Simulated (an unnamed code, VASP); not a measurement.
# Te2Mo in two plane-wave programs, part 2 of 2

Wanted: the spread between two codes on one cell, functional and k mesh. The cell is taken from a series of runs on this material, whose earlier steps may have relaxed, scaled, displaced or heated it; both programs get it as it stands.

VASP 6.6.1 and the unnamed code.

So far: Starting point; VASP: zone-centre phonons, PBEsol.

## 3. The unnamed code: zone-centre phonons, PBEsol

Level of this step: the unnamed code beside VASP: Kohn-Sham DFT, plane waves, PBEsol (unnamed code).

The unnamed code runs on its PAW soft_1 files.

The same cell, functional, mesh and smearing now go to the unnamed code, which takes its cutoff from its data sets.

Contents of input.yaml:

```yaml
crystal:
  lattice:
    - [3.3267147422, 0.0, 0.0]
    - [-1.6633573711, 2.9701231731, 0.0]
    - [0.0, 0.0, 30.424]
  atoms:
    - { symbol: Mo, position: [0.0, 0.0, 0.328687878] }
    - { symbol: Te, position: [0.3301315192, 0.6602630384, 0.3907427736] }
    - { symbol: Te, position: [0.6698684808, 0.3397369616, 0.2666329824] }
  periodic: [true, true, false]
kpoints:
  mp_grid: { grid: [15, 15, 1] }
hamiltonian:
  xc: pbesol
  pseudopotentials: { kind: paw, paw: { folder: soft_1 }, xc_functional: pbe }
scf:
  occupations: { method: methfessel_paxton, width: 0.2 }
output:
  eigenvalues: true
phonons:
  method: dfpt
```

On the command line:

```bash
$ dft run input.yaml --threads 4 --pin off --max-ram 16384MiB --backend cpu --events-out ev --progress --plain --runs-dir out
```

Numbers of over 12 decimals in the logs are rounded to 6 here.

Log:

```text
Warning: crystal.symmetry: narrowed to the stabiliser of the run's FFT grids — unitary ops 4 → 2. A phonons.method: dfpt run fills in the rows of the dynamical matrix that it does not solve by its symmetry operations, which is exact only for operations that map its FFT grids onto themselves: filled in by any other, the frequencies could depend on the order in which like atoms are typed, or, by more than the grids' own error, on where the crystal sits among the grids' points. Excluded: 2 operations. The run can therefore solve more perturbations, solve them on more k-points, or both, and cost more. [rest of the remark cut]
Engine: dft, aarch64-unknown-linux-gnu
Pseudopotentials: kind: paw
Pseudopotential: Mo, paw, valence charge 14, recommended cutoff 420 eV (normal), soft_1/Mo.paw
Pseudopotential: Te, paw, valence charge 16, recommended cutoff 420 eV (normal), soft_1/Te.paw
Functional definition: PBEsol
  exchange = pbesol_x
  correlation = pbesol_c
Crystal: 3 atoms, lattice volume = 300.612 Å³
Basis set: ecut = 420 eV, 5901 PW (Γ), exchange–correlation on 48×48×432 points (8 copies of the dense FFT grid, shifted against one another)
Bands: 28, of which v1, the nominal top of the filled ones, is band 23 counted from 1 (22 counted from 0)
Symmetry: 4 space group operations
k-points: 64 of 225 (irreducible under 2 space group operations, time reversal used)
Non-local potential: Mo, projectors of the file, l = 0: 3, l = 1: 2, l = 2: 2, l = 3: 1
Non-local potential: Te, projectors of the file, l = 0: 2, l = 1: 2, l = 2: 2, l = 3: 1
PAW form: soft (Blöchl's): semilocal exchange-correlation on the pseudo side does not see the compensation charge
PAW frozen core: Mo, regenerated for the run's functional, and the local potential with it (the file was generated under x = pbe(κ = 0.804, μ = 0.219515), c = pbe(β = 0.066725))
PAW frozen core: Te, regenerated for the run's functional, and the local potential with it (the file was generated under x = pbe(κ = 0.804, μ = 0.219515), c = pbe(β = 0.066725))
PAW one-centre angular grid: Mo, 590 points (default); XC on 64 Gauss nodes
PAW one-centre angular grid: Te, 590 points (default); XC on 64 Gauss nodes
Initial density: superposition of atomic densities (neutral atoms: chi_scale 0, normalization atom)
Initial wavefunctions: pseudopotential atomic-orbital guess
Functional: x = pbesol(κ = 0.804, μ = 0.123457), c = pbesol(β = 0.046)
SCF iter   1: F=—  HF=-18701.668171 eV  |F-HF|=—  |Δ(HF+E_count)|=         —  Δρ=2.33e-2  dr2=2.29e0  ethr=3.10e-3  ⟨swp⟩=16.1  Hψ=14018  notcnv=0
preconditioner: auto → LDOS  [metal: Δε(μ)=0.040 eV  Ē_g=7.825 eV  σ=0.200 eV  W_gap=0.17  n_scr=18 (ndim 8)  ℏωp=9.1 eV  f_vac=0.733  D(μ)=0.55/eV (n_scr^D=4)  β→1.0]
SCF iter   2: F=—  HF=-18701.811334 eV  |F-HF|=—  |Δ(HF+E_count)|=   1.43e-1  S|Δr|=    0.00e0  Δρ=2.71e-2  dr2=3.33e0  ethr=3.10e-3  ⟨swp⟩=4.5  Hψ=5130  notcnv=0  defer=8
SCF iter   3: F=—  HF=-18700.955657 eV  |F-HF|=—  |Δ(HF+E_count)|=   8.56e-1  S|Δr|=    0.00e0  Δρ=2.68e-3  dr2=3.51e-2  ethr=3.10e-3  ⟨swp⟩=4.0  Hψ=5121  notcnv=0  defer=11
SCF iter   4: F=—  HF=-18700.950423 eV  |F-HF|=—  |Δ(HF+E_count)|=   5.23e-3  S|Δr|=    0.00e0  Δρ=9.28e-4  dr2=1.32e-2  ethr=7.62e-5  ⟨swp⟩=3.3  Hψ=3477  notcnv=0  defer=8
SCF iter   5: F=—  HF=-18700.948737 eV  |F-HF|=—  |Δ(HF+E_count)|=   1.69e-3  S|Δr|=    0.00e0  Δρ=2.07e-4  dr2=8.73e-5  ethr=2.88e-5  ⟨swp⟩=3.1  Hψ=2842  notcnv=0  defer=8
SCF iter   6: F=—  HF=-18700.948759 eV  |F-HF|=—  |Δ(HF+E_count)|=   2.15e-5  S|Δr|=    0.00e0  Δρ=5.39e-5  dr2=8.23e-6  ethr=1.90e-7  ⟨swp⟩=4.0  Hψ=4389  notcnv=0  defer=8
SCF iter   7: F=—  HF=-18700.948762 eV  |F-HF|=—  |Δ(HF+E_count)|=   2.83e-6  S|Δr|=    0.00e0  Δρ=1.55e-5  dr2=6.10e-7  ethr=1.79e-8  ⟨swp⟩=3.7  Hψ=4089  notcnv=0  defer=8
SCF iter   8: F=—  HF=-18700.948754 eV  |F-HF|=—  |Δ(HF+E_count)|=   7.82e-6  S|Δr|=    0.00e0  Δρ=2.47e-6  dr2=1.52e-8  ethr=1.33e-9  ⟨swp⟩=3.2  Hψ=3042  notcnv=0  defer=8
SCF iter   9: F=—  HF=-18700.948754 eV  |F-HF|=—  |Δ(HF+E_count)|=   2.33e-8  S|Δr|=    0.00e0  Δρ=4.24e-7  dr2=5.01e-10  ethr=3.30e-11  ⟨swp⟩=3.4  Hψ=4110  notcnv=0  defer=8
SCF iter  10: F=—  HF=-18700.948754 eV  |F-HF|=—  |Δ(HF+E_count)|=  1.82e-10  S|Δr|=    0.00e0  Δρ=1.06e-7  dr2=3.45e-11  ethr=1.09e-12  ⟨swp⟩=3.5  Hψ=4206  notcnv=0  defer=8
SCF iter  11: F=-18700.948754 eV  HF=-18700.948754 eV  |F-HF|=3.27e-11  |Δ(HF+E_count)|=   1.66e-9  S|Δr|=    0.00e0  Δρ=2.21e-8  dr2=2.56e-12  ethr=1.00e-12  ⟨swp⟩=17.8  Hψ=15156  notcnv=0
SCF 1 converged in 11 iterations: F = -18700.948754 eV  dr2 = 2.56e-12
  greatest PAW one-centre occupation: 0.998 electrons in one spin orbital (limit 2), on the Mo atom at site 0 (counted from 0), in its partial waves of l = 0
DFPT response loops at Γ: preconditioner auto → none (partly filled bands, converged f_vac=0.738); β = 0.50; Broyden in place of MSR1
SCF converged after 11 iterations
Stability not checked: this state was not tested for a lower state beside it, because cold or Methfessel-Paxton smearing, or corrected tetrahedra, fill the levels in a way that the test cannot read (fill_not_monotonic; see scf.lower_state_search)
Free energy (F): -18700.948754 eV
Harris-Foulkes:  -18700.948754 eV  (|F-HF|=3.27e-11)
Internal energy: -18700.955672 eV  (E = F + TS)
E sigma→0 (E₀):  -18700.950483 eV
Entropy (-TS):   0.006918 eV (2.306 meV/atom)
Fermi energy:    -4.244350 eV
Step filling:    the computed levels leave a gap of 0.0259 eV = 0.1 smearing widths at the electron count; against every level under it full and every level over it empty, smearing changes F+E_penalty+E_count by +2.419 meV and its σ→0 estimate by +0.689 meV
--- Per-component energies (eV) ---
  E_band       = -1362.243963
  E_kinetic    = 770.633559
  E_local      = -114228.560526  (includes V_loc(G=0)·N_el)
  E_nonlocal   = 289.208043
  E_hartree    = 56593.146242
  E_xc         = -419.176226
  E_vxc        = -424.255522  (∫ρ·V_xc dr)
  E_paw        = -12343.060265  (= ΣΔE_a)
  E_vpaw       = -955.561959  (= ΣTr[D̂ρ^β])
  E_aug_tail   = 0.000216  (compensation charges beyond the density's cutoff)
  E_ewald      = 50635.894362
  E_core_change = 0.958922  (= ΣΔE_core)
  E_smearing   = 0.006918  (= −TS)
  E_closure    = 0.000000  (closes the sum)
  Σ components = -18700.948754   (vs F -18700.948754, Δ=0.00e0)
--- Band table (eV; the first three rows and the last of 64) ---
  k-point 0: bands = [... 19 lower, -6.3350, -5.8789, -4.9894, -4.7417, -2.4058, -2.0456, -0.6963 (-0.6988°), -0.4542, ... 1 higher]
  k-point 1: bands = [... 19 lower, -6.3014, -5.8704, -5.1159, -4.8132, -2.7426, -2.0435, -0.8555 (-0.8556°), -0.5943, ... 1 higher]
  k-point 2: bands = [... 19 lower, -6.2289, -5.9321, -5.4806, -4.9636, -3.3257, -2.0932, -1.7618, -0.4730, ... 1 higher]
  k-point 63: bands = [... 19 lower, -7.7294, -7.4908, -6.7636, -4.4999, -4.1243, -3.0906, -2.5046, -1.0235, ... 1 higher]
  ° read free of the cell's end (the report's vacuum.weakly_bound_levels)
--- Phonons (Γ-DFPT): 9 representative perturbations + reference, on 64 of 225 k-points (Σ response iterations 38) ---
  ASR residual: 9.148e-5 → 0.000e0 eV/Å²; symmetrization residual: 5.373e-5 eV/Å²
  The last average, over the group as it would stand without the narrowing to the FFT grids, took up to 4.986e-6 eV/Å² of the zone centre's force constants
  ASR residual per site (eV/Å²): 9.15e-5 4.17e-5 5.16e-5
  Γ frequencies (cm⁻¹): 0.00 0.00 0.00 111.91 113.09 163.29 180.98 186.03 246.37
  non-analytic LO–TO correction: not included (Born effective charges unavailable; polar crystals: no LO–TO splitting at Γ)
```

It took 2.7 min on 4 threads of Arm Neoverse V1, shared host; peak memory 2 GiB.

## 4. Comparison

Known differences besides the potentials themselves: the unnamed code cuts the interaction across the vacuum, VASP repeats the sheet with a dipole correction (LDIPOL); the data sets hold 46 valence electrons in the unnamed code (on its PAW soft_1 files) and 26 in VASP; the cutoff is 420 eV in the unnamed code and 500 eV in VASP; the unnamed code makes its cores anew for this functional, VASP keeps those of its PBE data sets. Total energies have different zeros and are not compared.

The two programs side by side:

| quantity | unnamed code | VASP | difference |
| --- | --- | --- | --- |
| frequency 1 of the sorted lists (cm⁻¹) | 0.0 | -124.6 | +124.6 |

That frequency is where the two lists differ most. Here are all the zone-centre modes by rising frequency (cm⁻¹; imaginary ones negative). Three are rigid translations and should lie at zero:

| program | modes |
| --- | --- |
| unnamed code | 0.0, 0.0, 0.0, 111.9, 113.1, 163.3, 181.0, 186.0, 246.4 |
| VASP | -124.6, 0.0, 0.0, 111.9, 113.2, 163.8, 181.2, 186.0, 362.6 |

Not compared: the zone-centre modes one by one (VASP has an acoustic mode far from zero). Where the cell holds vacuum, a pressure given here is an average over it and none of the material.

## 5. Further runs

Further runs change the set-up of one program: the unnamed code's method, potentials or start, or VASP's data sets, cutoff or form of LDA. The table gives that difference for each run.

| run | frequency 1 of the sorted lists (cm⁻¹) |
| --- | --- |
| as above | 125 |
| VASP with the data sets Mo and Te_sv_GW and a cutoff of 600 eV | 375 |

## 6. Summary of results

```yaml
difference_in_frequency_1_of_the_sorted_lists_zone_centre_phonons_pbesol: 125 cm⁻¹
```

What this shows: The difference in frequency 1 of the sorted lists is 125 cm⁻¹ (zone-centre phonons, PBEsol). The data sets hold unlike numbers of valence electrons (46 in the unnamed code and 26 in VASP), so part of the differences may come from the potentials. Zone-centre phonons, PBEsol, VASP with the data sets Mo and Te_sv_GW and a cutoff of 600 eV: the difference in frequency 1 of the sorted lists goes from 125 to 375 cm⁻¹. How closely two codes agree says nothing of how well the functional describes the real material.

## Rerun: the dipole correction in a response run

The main run discussed here is shown in an earlier part, not in this one.

The input of VASP's phonon run of Te2Mo at PBEsol with ENCUT = 500 combines linear response (IBRION = 8) with the dipole correction (LDIPOL). VASP doesn't warn of that, but in this version the combination can spoil the modes that move atoms along the normal. The modes show it: a free slab can be moved in any direction at no cost, so three of them must be zero, yet only two lie within 10 cm⁻¹ of zero.

The rerun leaves the dipole correction out. Changes to INCAR:

```diff
-LDIPOL = .TRUE.
-IDIPOL = 3
-DIPOL = 0.5 0.5 0.329
-LVHAR = .TRUE.
-KPAR = 2
+KPAR = 8
```

KPAR shares the k points among the ranks. The runs of the test:

| run | LDIPOL |
| --- | --- |
| first run | on |
| rerun | off |
| finite displacements | on |

The modes in cm⁻¹, with imaginary ones negative and each column sorted, so that a row need not be the same vibration throughout:

| no. | first run | rerun | finite displacements | unnamed code, unchanged |
| --- | --- | --- | --- | --- |
| 1 | -124.6 | -0.1 | 0.0 | 0.0 |
| 2 | 0.0 | 0.0 | 0.0 | 0.0 |
| 3 | 0.0 | 0.0 | 0.0 | 0.0 |
| 4 | 111.9 | 111.9 | 111.9 | 111.9 |
| 5 | 113.2 | 113.2 | 113.1 | 113.1 |
| 6 | 163.8 | 163.8 | 163.7 | 163.3 |
| 7 | 181.2 | 181.1 | 181.1 | 181.0 |
| 8 | 186.0 | 186.0 | 186.0 | 186.0 |
| 9 | 362.6 | 249.4 | 247.4 | 246.4 |

Finite displacements (IBRION = 6) are an independent check, and do work with the dipole correction. Row by row, the rerun and that check differ by at most 2.1 cm⁻¹. Differences are taken before rounding. The first run was on 2 MPI ranks of Intel Xeon 6975P-C (Granite Rapids), shared host. The new runs used another build of VASP 6.6.1, on 8 MPI ranks of AMD EPYC (Zen 3) in a virtual machine, shared host.

The same test was made on these other runs of the study (modes are numbered from the lowest):

| run | quantity | first | rerun |
| --- | --- | --- | --- |
| PBEsol phonon run, Mo + Te_sv_GW | mode 1 (cm⁻¹) | -375.5 | -1.5 |
|  | mode 9 (cm⁻¹) | 606.8 | 247.4 |

The run with the data sets Mo and Te_sv_GW had the dipole correction on too, so the difference in frequency given for it above doesn't measure what the data sets change. Row by row, its rerun and the unnamed code differ by at most 4.4 cm⁻¹.

Row by row, the first run and the rerun differ most at no. 1 (-124.6 against -0.1 cm⁻¹) and no. 9 (362.6 against 249.4 cm⁻¹). Row by row, the rerun and the unnamed code differ by at most 3.1 cm⁻¹. The new values replace the first ones. Whatever else rests on the first run is still printed as it gave it, and may be off too.

[Lines on the potential files, build, host, timing and source positions are cut from VASP's logs without a mark.]

[Logs are printed without paths, hosts, clocks, repeated set-up lines and the standing remarks that a program may print on its own settings, such as how far it seeks lower states.]

[Hosts, paths, dates, database ids (printed as entryN), source tags and the programs' standing remarks are cut or masked in the printed files.]

[VASP runs that did not converge can be left out without a line of their own.]
